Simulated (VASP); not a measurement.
Crystal: Te.

```xyz
8
Lattice="6.1331 0.0000 0.0000 0.0000 6.1331 0.0000 0.0000 0.0000 6.1331" Properties=species:S:1:pos:R:3 pbc="T T T"
Te    0.0000    0.0000    0.0000
Te    3.0665    3.0665    3.0665
Te    1.5333    0.0000    3.0665
Te    4.5998    0.0000    3.0665
Te    3.0665    1.5333    0.0000
Te    3.0665    4.5998    0.0000
Te    0.0000    3.0665    1.5333
Te    0.0000    3.0665    4.5998
```

| Item | Value |
| --- | --- |
| Program | VASP 6.6.1 |
| Task | relaxation of cell and atoms |
| Functional | BLYP |
| Potentials or basis | VASP PAW PBE potentials, release 64 (Te) |
| Cutoff | 600 eV |
| k mesh | 4 × 4 × 4 |
| Occupations | fermi-dirac, width 0.1 eV |
| Spin | no spin polarisation |

At the start: pressure 6.7 GPa; volume 28.84 Å³/atom.

Problem. Where does the relaxation end?

Solution. Over 3 steps the energy falls by 79.0 meV/atom and the volume is 33.11 Å³/atom (+14.8 %); space group Pm-3n (No. 223, to 0.1 Å) before and after.

The path:
```tsv
step	energy change (eV)	largest force (eV/Å)	pressure (GPa)	volume (Å³)
1	0.0000	0.0000	6.74	230.69
2	-0.6059	0.0000	-0.98	273.60
3	-0.6324	0.0000	0.04	264.92
```

Final structure:
```cif
data_structure
_symmetry_space_group_name_H-M 'P 1'
_symmetry_Int_Tables_number 1
_cell_length_a 6.4225
_cell_length_b 6.4225
_cell_length_c 6.4225
_cell_angle_alpha 90.000
_cell_angle_beta 90.000
_cell_angle_gamma 90.000
_cell_volume 264.92
loop_
_atom_site_label
_atom_site_type_symbol
_atom_site_fract_x
_atom_site_fract_y
_atom_site_fract_z
_atom_site_occupancy
Te1 Te 0.00000 0.00000 0.00000 1
Te2 Te 0.50000 0.50000 0.50000 1
Te3 Te 0.25000 0.00000 0.50000 1
Te4 Te 0.75000 0.00000 0.50000 1
Te5 Te 0.50000 0.25000 0.00000 1
Te6 Te 0.50000 0.75000 0.00000 1
Te7 Te 0.00000 0.50000 0.25000 1
Te8 Te 0.00000 0.50000 0.75000 1
```

Caveat: the highest band isn't always empty, so the run may have too few bands; the PAW data sets were made with another functional, which shifts forces and pressure a little.

A run of the BLYP cell relaxation behind this (8 atoms in its input) needed 10 min (wall time) on one MPI rank of Intel Xeon Platinum 8488C (Sapphire Rapids). Launch command: `mpirun -np 1 vasp_std > vasp.out`. The host was shared with other jobs.

A closer look at the VASP input:

The output of the VASP run above holds a warning:

```
Your highest band is occupied at some k-points! Unless you are
performing a calculation for an insulator or semiconductor, without
unoccupied bands, you have included TOO FEW BANDS!! Please increase
the parameter NBANDS in file INCAR to ensure that the highest band
is unoccupied at all k-points. It is always recommended to include
a few unoccupied bands to accelerate the convergence of
molecular-dynamics runs (even for insulators or semiconductors),
since the presence of unoccupied bands improves wavefunction
prediction and helps to suppress 'band-crossings'.
```

With 29 bands the highest one wasn't always empty. A run without an empty band can't tell whether further states should be occupied, and if they should, its results are off.

So the calculation was run again with this line in the INCAR, and nothing else changed:

```
NBANDS = 41
```

The warning no longer appears.

|  | first run | second run |
| --- | --- | --- |
| energy per atom, σ → 0 (eV) | -1.9307 | -1.9331 |
| relaxed volume per atom (Å³) | 33.11 | 33.08 |
| relaxed length of the first cell vector (Å) | 6.422 | 6.420 |

With the change the energy per atom falls by 0.0024 eV. As far as this setting goes, the second run's values are the better ones. But the second run ends far from its input cell, whose plane waves it kept, so it should be relaxed again from there. The other settings and the input cell are as before, and weren't tested.

Both runs used VASP 6.6.1, the later one in a build with local bug fixes that don't change this comparison. The second took 6.3 min on one core of an Intel Xeon 6975P-C, on a shared host.
